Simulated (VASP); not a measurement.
Crystal: SrTe7.

```
CELL_PARAMETERS angstrom
-4.11572 4.11572 4.11572
4.11572 -4.11572 4.11572
4.11572 4.11572 -4.11572
ATOMIC_POSITIONS crystal
Sr 0.00000 0.00000 0.00000
Te 0.00000 0.50000 0.50000
Te 0.50000 0.50000 0.00000
Te 0.50000 0.00000 0.50000
Te 0.00000 0.00000 0.50000
Te 0.00000 0.50000 0.00000
Te 0.50000 0.00000 0.00000
Te 0.50000 0.50000 0.50000
```

The cell was generated, and may not be a known phase.

| Quantity | Value |
| --- | --- |
| Program | VASP 6.6.1 |
| Task | relaxation of cell and atoms |
| Functional | PBE |
| Potentials or basis | VASP PAW PBE potentials, release 64 (Sr_sv, Te) |
| Cutoff | 600 eV |
| k mesh | 4 × 4 × 4 |
| Occupations | gaussian, width 0.1 eV |
| Spin | no spin polarisation |

At the start: pressure -5.4 GPa; volume 34.86 Å³/atom.

Where does the relaxation end?

Over 3 steps the energy falls by 106.3 meV/atom and the volume is 29.52 Å³/atom (-15.3 %); space group Im-3m (No. 229, to 0.1 Å) before and after.

The path:
| step | energy change (eV) | largest force (eV/Å) | pressure (GPa) | volume (Å³) |
| --- | --- | --- | --- | --- |
| 1 | 0.0000 | 0.0000 | -5.41 | 278.87 |
| 2 | -0.8471 | 0.0000 | 0.47 | 234.02 |
| 3 | -0.8502 | 0.0000 | 0.01 | 236.18 |

Final structure:
```
Sr Te
1.0
    -3.89397    3.89397    3.89397
     3.89397   -3.89397    3.89397
     3.89397    3.89397   -3.89397
Sr Te
1 7
Direct
  0.00000 0.00000 0.00000
  0.00000 0.50000 0.50000
  0.50000 0.50000 0.00000
  0.50000 0.00000 0.50000
  0.00000 0.00000 0.50000
  0.00000 0.50000 0.00000
  0.50000 0.00000 0.00000
  0.50000 0.50000 0.50000
```

Caveat: the volume moved by over 15 % at a fixed basis, so the end points are rough; the highest band isn't always empty, so the run may have too few bands.

Cost: the PBE cell relaxation behind this (8 atoms in its input) needed 2.2 min of wall time on one MPI rank of Intel Xeon 6975P-C (Granite Rapids). Launch command: `mpirun -np 1 vasp_std > vasp.out`. The host was shared with other jobs.

Refining the calculation:

There is a warning in the output of the VASP run above:

```
Your highest band is occupied at some k-points! Unless you are
performing a calculation for an insulator or semiconductor, without
unoccupied bands, you have included TOO FEW BANDS!! Please increase
the parameter NBANDS in file INCAR to ensure that the highest band
is unoccupied at all k-points. It is always recommended to include
a few unoccupied bands to accelerate the convergence of
molecular-dynamics runs (even for insulators or semiconductors),
since the presence of unoccupied bands improves wavefunction
prediction and helps to suppress 'band-crossings'.
```

With 31 bands the highest one wasn't always empty. A run without an empty band can't tell whether further states should be occupied, and if they should, its results are off.

The run was repeated with this line in the INCAR, and nothing else changed:

```
NBANDS = 44
```

The warning no longer appears.

|  | first run | second run |
| --- | --- | --- |
| energy per atom, σ → 0 (eV) | -3.1400 | -3.1420 |
| relaxed volume per atom (Å³) | 29.52 | 29.51 |

With the change the energy per atom falls by 0.0020 eV. As far as this setting goes, the second run's values are the better ones. But the second run ends far from its input cell, whose plane waves it kept, so it should be relaxed again from there. The other settings and the input cell are as before, and weren't tested.

Both runs used VASP 6.6.1, the later one in a build with local bug fixes that don't change this comparison. The second took 5.7 min on one core of an Intel Xeon Platinum 8375C, on a shared host.
